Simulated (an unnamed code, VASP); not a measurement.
**SnI2 in two plane-wave programs**

One calculation is typed for both programs; each brings its own data sets. How far apart do they land? The cell is generated by rule, not measured, and may not be a known phase. The cell is taken from a series of VASP runs on this material, whose earlier steps may have relaxed, scaled or displaced it; both programs get it as it stands. Valence electrons are named where the data sets of a main pair hold unlike numbers.

Main program and level: unnamed code; plane waves, with VASP 6.6.1 beside it; PBEsol and PBEsol, spin-orbit coupling.

The structure was built from a prototype and need not be the compound's stable phase.

**1. The starting structure**

The structure is cubic, space group Fm-3m (No. 225). The conventional cell has a = 7.566 Å, b = 7.566 Å, c = 7.566 Å, α = 90.00°, β = 90.00°, γ = 90.00°. Nearest to Sn lie 8 I at 3.28 Å. I has 4 Sn at 3.28 Å nearest. Farther neighbours and most contacts between anions are not listed.

**2. The unnamed code: single point, PBEsol**

The unnamed code runs on its default PAW (the set named soft_2) files.

A single point takes one fixed geometry, so differences don't come from the geometry; what else differs is listed under the comparison.

input.yaml

```yaml
crystal:
  lattice:
    - [0.0, 3.7828, 3.7828]
    - [3.7828, 0.0, 3.7828]
    - [3.7828, 3.7828, 0.0]
  atoms:
    - { symbol: Sn, position: [0.0, 0.0, 0.0] }
    - { symbol: I, position: [0.25, 0.25, 0.25] }
    - { symbol: I, position: [0.75, 0.75, 0.75] }
hamiltonian:
  xc: pbesol
  pseudopotentials: { kind: paw }
kpoints:
  mp_grid: { grid: [6, 6, 6] }
scf:
  occupations: { method: gaussian, width: 0.02 }
  n_extra_bands: 4
output:
  forces: true
  stress: true
  eigenvalues: true
```

The run is started by

```
dft run input.yaml --threads 2 --pin off --max-ram 4608MiB --backend cpu --events-out ev --progress --plain --runs-dir out
```

Numbers of over 12 decimals in the logs are rounded to 6 here.

The log of the run:

```text
scf.n_extra_bands = 4 over 24 filled bands (N_el = 48.0): the run solves 28 bands
Engine: dft, x86_64-unknown-linux-gnu
Pseudopotentials: kind: paw
Pseudopotential: Sn, paw, valence charge 14, recommended cutoff 420 eV (normal), Sn.paw
Pseudopotential: I, paw, valence charge 17, recommended cutoff 420 eV (normal), I.paw
Functional definition: PBEsol
  exchange = pbesol_x
  correlation = pbesol_c
Crystal: 3 atoms, lattice volume = 108.261 Å³
Basis set: ecut = 420 eV, 2085 PW (Γ), exchange–correlation on 72×72×72 points (8 copies of the dense FFT grid, shifted against one another)
Bands: 28, of which v1, the nominal top of the filled ones, is band 24 counted from 1 (23 counted from 0)
Symmetry: 48 space group operations
Space group: Fm-3m (ITA 225), of the structure as read, at distance tolerance 4.8e-5 Å
k-points: 16 of 216
Non-local potential: Sn, projectors of the file, l = 0: 2, l = 1: 2, l = 2: 2, l = 3: 2
Non-local potential: I, projectors of the file, l = 0: 2, l = 1: 2, l = 2: 2, l = 3: 2
PAW form: soft (Blöchl's): semilocal exchange-correlation on the pseudo side does not see the compensation charge
PAW frozen core: Sn, regenerated for the run's functional, and the local potential with it (the file was generated under x = pbe(κ = 0.804, μ = 0.219515), c = pbe(β = 0.066725))
PAW frozen core: I, regenerated for the run's functional, and the local potential with it (the file was generated under x = pbe(κ = 0.804, μ = 0.219515), c = pbe(β = 0.066725))
PAW one-centre angular grid: Sn, 590 points (default); XC on 64 Gauss nodes
PAW one-centre angular grid: I, 590 points (default); XC on 64 Gauss nodes
Initial density: superposition of atomic densities (neutral atoms: chi_scale 0, normalization atom), corrected by the library's trained network
Initial wavefunctions: pseudopotential atomic-orbital guess
Functional: x = pbesol(κ = 0.804, μ = 0.123457), c = pbesol(β = 0.046)
SCF iter   1: F=—  HF=-20815.452441 eV  |F-HF|=—  |Δ(HF+E_count)|=         —  Δρ=2.87e-3  dr2=1.38e-2  ethr=1.77e-3  ⟨swp⟩=8.4  Hψ=2189  notcnv=0
preconditioner: auto → Resta (q_TF=auto, 2.382 Å⁻¹)  ε∞=4.3  [insulator: Δε(μ)=1.215 eV  Ē_g=8.369 eV  σ=0.020 eV  W_gap=1.00  n_scr=26 (ndim 8)  ℏωp=15.1 eV  f_vac=0.109  D(μ)=0.00/eV (n_scr^D=0)  ε∞_Penn≈4.3]
SCF iter   2: F=—  HF=-20815.447222 eV  |F-HF|=—  |Δ(HF+E_count)|=   5.22e-3  Δρ=1.59e-3  dr2=3.43e-3  ethr=2.86e-5  ⟨swp⟩=2.9  Hψ=885  notcnv=0
SCF iter   3: F=—  HF=-20815.446911 eV  |F-HF|=—  |Δ(HF+E_count)|=   3.11e-4  Δρ=3.79e-4  dr2=1.17e-4  ethr=7.14e-6  ⟨swp⟩=2.2  Hψ=739  notcnv=0
SCF iter   4: F=—  HF=-20815.446899 eV  |F-HF|=—  |Δ(HF+E_count)|=   1.23e-5  Δρ=1.20e-4  dr2=2.19e-5  ethr=2.43e-7  ⟨swp⟩=2.1  Hψ=819  notcnv=0
SCF iter   5: F=—  HF=-20815.446938 eV  |F-HF|=—  |Δ(HF+E_count)|=   3.89e-5  Δρ=4.79e-5  dr2=4.79e-6  ethr=4.57e-8  ⟨swp⟩=2.0  Hψ=592  notcnv=0
SCF iter   6: F=—  HF=-20815.446947 eV  |F-HF|=—  |Δ(HF+E_count)|=   9.33e-6  Δρ=1.10e-5  dr2=3.84e-7  ethr=9.97e-9  ⟨swp⟩=2.0  Hψ=645  notcnv=0
SCF iter   7: F=-20815.446949 eV  HF=-20815.446949 eV  |F-HF|=3.21e-8  |Δ(HF+E_count)|=   1.24e-6  Δρ=2.39e-6  dr2=1.02e-8  ethr=2.08e-10  ⟨swp⟩=7.7  Hψ=2093  notcnv=0
SCF 1 converged in 7 iterations: F = -20815.446949 eV  dr2 = 1.02e-8
  greatest PAW one-centre occupation: 0.999 electrons in one spin orbital (limit 2), on the I atom at site 2 (counted from 0), in its partial waves of l = 2
SCF converged after 7 iterations
Free energy (F): -20815.446949 eV
Harris-Foulkes:  -20815.446949 eV  (|F-HF|=3.21e-8)
Internal energy: -20815.446949 eV  (E = F + TS)
E sigma→0 (E₀):  -20815.446949 eV
Fermi energy:    7.467754 eV
--- Per-component energies (eV) ---
  E_band       = -856.111364
  E_kinetic    = 564.677014
  E_local      = -4925.299720  (includes V_loc(G=0)·N_el)
  E_nonlocal   = -209.546335
  E_hartree    = 2624.113534
  E_xc         = -635.010432
  E_vxc        = -355.061690  (∫ρ·V_xc dr)
  E_paw        = -13532.430841  (= ΣΔE_a)
  E_vpaw       = -1179.109864  (= ΣTr[D̂ρ^β])
  E_aug_tail   = 0.000033  (compensation charges beyond the density's cutoff)
  E_ewald      = -4703.059325
  E_core_change = 1.109124  (= ΣΔE_core)
  E_smearing   = -0.000000  (= −TS)
  E_closure    = 0.000000  (closes the sum)
  Σ components = -20815.446949   (vs F -20815.446949, Δ=0.00e0)
--- Forces (eV/Å), atoms counted from 1 ---
  atom   1  Sn    -0.00000000    -0.00000000     0.00000000
  atom   2  I      0.00000000    -0.00000000     0.00000000
  atom   3  I     -0.00000000     0.00000000    -0.00000000
  max |Σ_I F_I| component: 4.63e-18 eV/Å
--- Stress (GPa, compression-positive) ---
        1.666643       0.000000       0.000000
        0.000000       1.666643       0.000000
       -0.000000       0.000000       1.666643
  P = ⅓ Tr σ = 1.6666 GPa (16.666 kbar)
--- Band table (eV; the first three rows and the last of 16) ---
  k-point 0: bands = [... 20 lower, 4.0222, 5.2360, 5.2360, 5.2360, 8.4055, 8.4055, 8.4055, 12.0911]
  k-point 1: bands = [... 20 lower, 3.9761, 5.1185, 5.1185, 5.9788, 8.6031, 8.6533, 8.6533, 12.6064]
  k-point 2: bands = [... 20 lower, 3.9775, 4.8515, 4.8515, 6.5370, 9.3302, 9.3302, 9.7852, 13.2734]
  k-point 15: bands = [... 20 lower, 5.0255, 5.4806, 6.5032, 6.7222, 9.5901, 9.8654, 10.4271, 12.9599]
```

The job ended after 1.4 s (2 threads of Intel Xeon at 2.60GHz (Ice Lake), shared host; peak memory 0.45 GiB; 2.5 s of CPU time).

In the SCF lines HF is the Harris–Foulkes energy and dr2 the Hartree energy of the density residual, in eV; the loop may stop once dr2 is under the threshold and the program's other checks hold. Hψ counts applications of the Hamiltonian.

The run ends at a pressure of 1.67 GPa.

**3. VASP: single point, PBEsol**

The same cell, functional, mesh and smearing now go to VASP, with its own data sets.

Lines of VASP's logs that name or quote its potential files are left out.

INCAR

```
SYSTEM = SnI2
PREC = Accurate
ENCUT = 400
EDIFF = 1E-08
NELM = 100
ISMEAR = 0
SIGMA = 0.02
LREAL = .FALSE.
ALGO = Normal
GGA = PS
NBANDS = 20
LORBIT = 11
LWAVE = .FALSE.
LCHARG = .FALSE.
KPAR = 4
```

POSCAR

```
SnI2
1.0
    0.0000000000      3.7828000000      3.7828000000
    3.7828000000      0.0000000000      3.7828000000
    3.7828000000      3.7828000000      0.0000000000
Sn I
1 2
Direct
    0.0000000000      0.0000000000      0.0000000000
    0.2500000000      0.2500000000      0.2500000000
    0.7500000000      0.7500000000      0.7500000000
```

KPOINTS

```
Automatic mesh
0
Gamma
6 6 6
0 0 0
```

KPOINTS_OPT

```
points round the band edges
26
Reciprocal
  0.5000000000   0.0000000000   0.5000000000 1
  0.2173913000   0.0000000000   0.2173913000 1
  0.5000000000  -0.0048164105   0.4951835895 1
  0.5000000000   0.0048164105   0.5048164105 1
  0.4951835895   0.0000000000   0.4951835895 1
  0.5048164105   0.0000000000   0.5048164105 1
  0.4951835895  -0.0048164105   0.5000000000 1
  0.5048164105   0.0048164105   0.5000000000 1
  0.5000000000  -0.0180615396   0.4819384604 1
  0.5000000000   0.0180615396   0.5180615396 1
  0.4819384604   0.0000000000   0.4819384604 1
  0.5180615396   0.0000000000   0.5180615396 1
  0.4819384604  -0.0180615396   0.5000000000 1
  0.5180615396   0.0180615396   0.5000000000 1
  0.2173913000  -0.0048164105   0.2125748895 1
  0.2173913000   0.0048164105   0.2222077105 1
  0.2125748895   0.0000000000   0.2125748895 1
  0.2222077105   0.0000000000   0.2222077105 1
  0.2125748895  -0.0048164105   0.2173913000 1
  0.2222077105   0.0048164105   0.2173913000 1
  0.2173913000  -0.0180615396   0.1993297604 1
  0.2173913000   0.0180615396   0.2354528396 1
  0.1993297604   0.0000000000   0.1993297604 1
  0.2354528396   0.0000000000   0.2354528396 1
  0.1993297604  -0.0180615396   0.2173913000 1
  0.2354528396   0.0180615396   0.2173913000 1
```

PAW data sets: Sn_d and I (PBE family, release 64).

The run is started by

```
mpirun -np 4 vasp_std
```

The log of the run:

```text
[banner, memory and clock lines left out]
running    4 mpi-ranks, on    1 nodes
 distrk:  each k-point on    1 cores,    4 groups
 distr:  one band on    1 cores,    1 groups

 POSCAR found type information on POSCAR SnI
 POSCAR found :  2 types and       3 ions
|                                                                             |
|               ----> ADVICE to this user running VASP <----                  |
|                                                                             |
|     You enforced a specific xc type in the INCAR file but a different       |
|     [... a line on the potential file left out ...]
|     I HOPE YOU KNOW WHAT YOU ARE DOING!                                     |
|                                                                             |

 LDA part: xc-table for (Slater+PW92), standard interpolation
 POSCAR, INCAR and KPOINTS ok, starting setup
 FFT: planning ... GRIDC
 FFT: planning ... GRID_SOFT
 FFT: planning ... GRID
 WAVECAR not read
 entering main loop
       N       E                     dE             d eps       ncg     rms          rms(c)
DAV:   1     0.194288238721E+03    0.19429E+03   -0.10916E+04   640   0.119E+03
DAV:   2     0.118422648094E+02   -0.18245E+03   -0.17546E+03   724   0.303E+02
DAV:   3    -0.825060649498E+01   -0.20093E+02   -0.19786E+02   788   0.104E+02
DAV:   4    -0.899364047681E+01   -0.74303E+00   -0.74212E+00   760   0.221E+01
DAV:   5    -0.902343941738E+01   -0.29799E-01   -0.29797E-01   832   0.421E+00    0.502E+00
DAV:   6    -0.885587417957E+01    0.16757E+00   -0.34726E-01   736   0.397E+00    0.317E+00
DAV:   7    -0.884543546136E+01    0.10439E-01   -0.16912E-01   692   0.195E+00    0.103E+00
DAV:   8    -0.884510735569E+01    0.32811E-03   -0.26724E-02   720   0.128E+00    0.283E-01
DAV:   9    -0.884520148585E+01   -0.94130E-04   -0.34356E-03   700   0.475E-01    0.827E-02
DAV:  10    -0.884516046865E+01    0.41017E-04   -0.47246E-04   708   0.173E-01    0.306E-02
DAV:  11    -0.884519111983E+01   -0.30651E-04   -0.16953E-04   676   0.850E-02    0.337E-02
DAV:  12    -0.884518941108E+01    0.17087E-05   -0.23527E-05   716   0.254E-02    0.134E-02
DAV:  13    -0.884518989827E+01   -0.48718E-06   -0.21040E-06   716   0.914E-03    0.252E-03
DAV:  14    -0.884518979235E+01    0.10591E-06   -0.79363E-07   716   0.779E-03    0.101E-03
DAV:  15    -0.884518990592E+01   -0.11356E-06   -0.23005E-07   676   0.232E-03    0.151E-03
DAV:  16    -0.884518992201E+01   -0.16090E-07   -0.57666E-09   480   0.648E-04    0.500E-04
DAV:  17    -0.884518993459E+01   -0.12589E-07   -0.29484E-09   428   0.355E-04    0.402E-04
DAV:  18    -0.884518992726E+01    0.73378E-08   -0.38117E-10   380   0.196E-04
   1 F= -.88451899E+01 E0= -.88451899E+01  d E =-.220122E-18
 Start KPOINTS_OPT (optional k-point list driver)
k-point batch [1-16\26]
       N       E                     dE             ncg
DAV:   1     0.418008369660E+03   -0.91474E+04      644
DAV:   2    -0.248167042497E+04   -0.28997E+04      780
DAV:   3    -0.279249506986E+04   -0.31082E+03      744
DAV:   4    -0.280467071536E+04   -0.12176E+02      780
DAV:   5    -0.280514297756E+04   -0.47226E+00      792
DAV:   6    -0.280515965094E+04   -0.16673E-01      840
DAV:   7    -0.280516009914E+04   -0.44820E-03      836
DAV:   8    -0.280516010500E+04   -0.58638E-05      860
DAV:   9    -0.280516010505E+04   -0.51351E-07      656
DAV:  10    -0.280516010506E+04   -0.30809E-08      480
k-point batch [17-26\26]
       N       E                     dE             ncg
DAV:   1     0.317968371120E+04   -0.22417E+04      404
DAV:   2     0.137869772103E+04   -0.18010E+04      444
DAV:   3     0.116650892263E+04   -0.21219E+03      464
DAV:   4     0.115730660840E+04   -0.92023E+01      444
DAV:   5     0.115695846873E+04   -0.34814E+00      532
DAV:   6     0.115694920352E+04   -0.92652E-02      464
DAV:   7     0.115694888094E+04   -0.32258E-03      580
DAV:   8     0.115694887766E+04   -0.32768E-05      484
DAV:   9     0.115694887752E+04   -0.14111E-06      448
DAV:  10     0.115694887751E+04   -0.10678E-07      276
DAV:  11     0.115694887751E+04   -0.19697E-08      244
```

Parts of OUTCAR (step 3):

```text
ion  position               nearest neighbor table
   1  0.000  0.000  0.000-   3 3.28   3 3.28   3 3.28   2 3.28   3 3.28   2 3.28   2 3.28   2 3.28

  LATTYP: Found a face centered cubic cell.
 ALAT       =     7.5656000000

 Subroutine GETGRP returns: Found 48 space group operations
 (whereof 48 operations were pure point group operations)

The static configuration has the point symmetry O_h .

 Found     16 irreducible k-points:

   k-points           NKPTS =     16   k-points in BZ     NKDIM =     16   number of bands    NBANDS=     20

   dimension x,y,z NGX =    36 NGY =   36 NGZ =   36
   dimension x,y,z NGXF=    72 NGYF=   72 NGZF=   72

   ENCUT  =  400.0 eV  29.40 Ry    5.42 a.u.   8.72  8.72  8.72*2*pi/ulx,y,z

   NELECT =      28.0000    total number of electrons

 k-points in reciprocal lattice and weights: Automatic mesh
   0.00000000  0.00000000  0.00000000       0.005
   0.16666667  0.00000000  0.00000000       0.037
   0.33333333  0.00000000  0.00000000       0.037
   0.50000000  0.00000000  0.00000000       0.019
   0.16666667  0.16666667  0.00000000       0.028
   0.33333333  0.16666667  0.00000000       0.111
   0.50000000  0.16666667  0.00000000       0.111
  -0.33333333  0.16666667  0.00000000       0.111
  -0.16666667  0.16666667  0.00000000       0.056
[...]
-0.33333333  0.33333333  0.16666667       0.111
  -0.33333333  0.50000000  0.16666667       0.056

 average (electrostatic) potential at core
       1-102.3082       2 -90.8694       3 -90.8694

 E-fermi :   4.4253

 k-point     1 :       0.0000    0.0000    0.0000
  band No.  band energies     occupation
    ...
     10       1.4956      2.00000
     11       1.4956      2.00000
     12       2.7099      2.00000
     13       2.7099      2.00000
     14       2.7099      2.00000
     15       5.8763      0.00000
     16       5.8763      0.00000
     17       5.8763      0.00000
     18       9.5419      0.00000
     19       9.5419      0.00000
    ...

 k-point     2 :       0.1667    0.0000    0.0000
  band No.  band energies     occupation
    ...
     10       1.4492      2.00000
     11       1.4492      2.00000
     12       2.5924      2.00000
     13       2.5924      2.00000
     14       3.4539      2.00000
     15       6.0738      0.00000
     16       6.1237      0.00000
     17       6.1237      0.00000
     18      10.0556      0.00000
     19      10.0556      0.00000
    ...

 k-point     3 :       0.3333    0.0000    0.0000
  band No.  band energies     occupation
    ...
     10       1.3930      2.00000
     11       1.4510      2.00000
     12       2.3255      2.00000
     13       2.3255      2.00000
     14       4.0125      2.00000
     15       6.8005      0.00000
     16       6.8005      0.00000
     17       7.2574      0.00000
     18      10.7346      0.00000
     19      11.0707      0.00000
    ...

  Total        1.1284453      1.1284453      1.1284453      0.0000000      0.0000000      0.0000000
  in kB       16.7001733     16.7001733     16.7001733      0.0000000      0.0000000      0.0000000
  external PRESSURE =      16.7001733 kB  Pullay stress =       0.0000000 kB

  energy-cutoff  :      400.00
  volume of cell :      108.26
      direct lattice vectors                 reciprocal lattice vectors
     0.000000000  3.782800000  3.782800000    -0.132177223  0.132177223  0.132177223
     3.782800000  0.000000000  3.782800000     0.132177223 -0.132177223  0.132177223
     3.782800000  3.782800000  0.000000000     0.132177223  0.132177223 -0.132177223

 POSITION                                       TOTAL-FORCE (eV/Angst)
 -----------------------------------------------------------------------------------
      0.00000      0.00000      0.00000         0.000000     -0.000000     -0.000000
      1.89140      1.89140      1.89140         0.000000      0.000000      0.000000
      5.67420      5.67420      5.67420        -0.000000     -0.000000      0.000000
 -----------------------------------------------------------------------------------
    total drift:                               -0.000000      0.000000      0.000000

  FREE ENERGIE OF THE ION-ELECTRON SYSTEM (eV)
  ---------------------------------------------------
  free  energy   TOTEN  =        -8.8451899273 eV

  energy  without entropy=       -8.8451899273  energy(sigma->0) =       -8.84518993

 total charge
# of ion       s       p       d       tot
------------------------------------------
    1        1.429   0.552   9.983  11.964
    2        1.519   2.753   0.019   4.291
    3        1.519   2.753   0.019   4.291
--------------------------------------------------
tot          4.467   6.058  10.021  20.546

[... 3 further parts left out ...]
```

The gap is read at the computed k points alone, so it is an upper bound if they miss the band edges. The PAW data sets were made with PBE, which is usual practice but a small mismatch for other functionals.

**4. Comparison**

Known differences besides the potentials themselves: the data sets hold 48 valence electrons in the unnamed code (on its default PAW (the set named soft_2) files) and 28 in VASP; the cutoff is 420 eV in the unnamed code and 400 eV in VASP; the unnamed code makes its cores anew for this functional, VASP keeps those of its PBE data sets; VASP leaves aspherical gradient terms in its spheres out (LASPH is not set), the unnamed code keeps them. Total energies have different zeros and are not compared.

The two programs side by side:

| quantity | unnamed code | VASP | difference |
| --- | --- | --- | --- |
| pressure (GPa) | 1.67 | 1.67 | 0.00 |
| gap as sampled (VASP's with further points off the mesh) (eV) | 1.274 | 1.237 | +0.037 |

The unnamed code's pressure holds a Pulay correction of 0.03 GPa; VASP's holds none.

**Rerun: two gaps read on unlike k points**

Besides its 6×6×6 mesh, VASP's effective-mass run in step 3 was given 26 more k points in KPOINTS_OPT, and its gap of 1.237 eV was read over all of them. It found its conduction bottom at (0.213, 0, 0.213), off the mesh. The unnamed code's gap is read on the mesh alone, so a comparison of the two mixes the programs' difference with one of sampling.

Below, "first run" is VASP's effective-mass run in step 3. The rerun leaves KPOINTS_OPT out, so that both programs see the same points.

Started by `mpirun -np 4 vasp_std`, the last run ends with:

```text
DAV:  16    -0.884518992147E+01   -0.16114E-07   -0.57776E-09   480   0.648E-04    0.500E-04
DAV:  17    -0.884518993407E+01   -0.12603E-07   -0.29592E-09   428   0.355E-04    0.402E-04
DAV:  18    -0.884518992652E+01    0.75520E-08   -0.39730E-10   380   0.196E-04
   1 F= -.88451899E+01 E0= -.88451899E+01  d E =-.220122E-18
```

The runs side by side:

| run | k mesh | extra k points | gap (eV) |
| --- | --- | --- | --- |
| first run | 6×6×6 | 26 | 1.237 |
| the same again | 6×6×6 | 26 | 1.237 |
| rerun | 6×6×6 | 0 | 1.267 |

The first run was on 4 MPI ranks of AMD EPYC 9R45 (Zen 5), shared host. The later ones used another build of VASP 6.6.1, on AMD EPYC (Zen 3) in virtual machines on shared hosts.

On the mesh alone VASP's gap is 1.267 eV. The first run's 1.237 eV is the better estimate of the gap itself, since it saw more of the zone, but only the rerun's can be set beside the unnamed code's (differences are the unnamed code less VASP):

| gap (eV) | unnamed code | VASP, first | VASP, rerun | difference, first | difference, rerun |
| --- | --- | --- | --- | --- | --- |
| PBEsol effective-mass run (step 3) | 1.274 | 1.237 | 1.267 | +0.037 | +0.007 |

For this pair, the last column replaces the difference in the gap given above, and any verdict drawn from it.

(Part 1 of 2 ends here.)

[Lines on the potential files, build, host, timing and source positions are cut from VASP's logs without a mark.]

[Logs are printed without paths, hosts, clocks, repeated set-up lines and the standing remarks that a program may print on its own settings, such as how far it seeks lower states.]

[Hosts, paths, dates, database ids (printed as entryN), source tags and the programs' standing remarks are cut or masked in the printed files.]

[VASP runs that did not converge can be left out without a line of their own.]
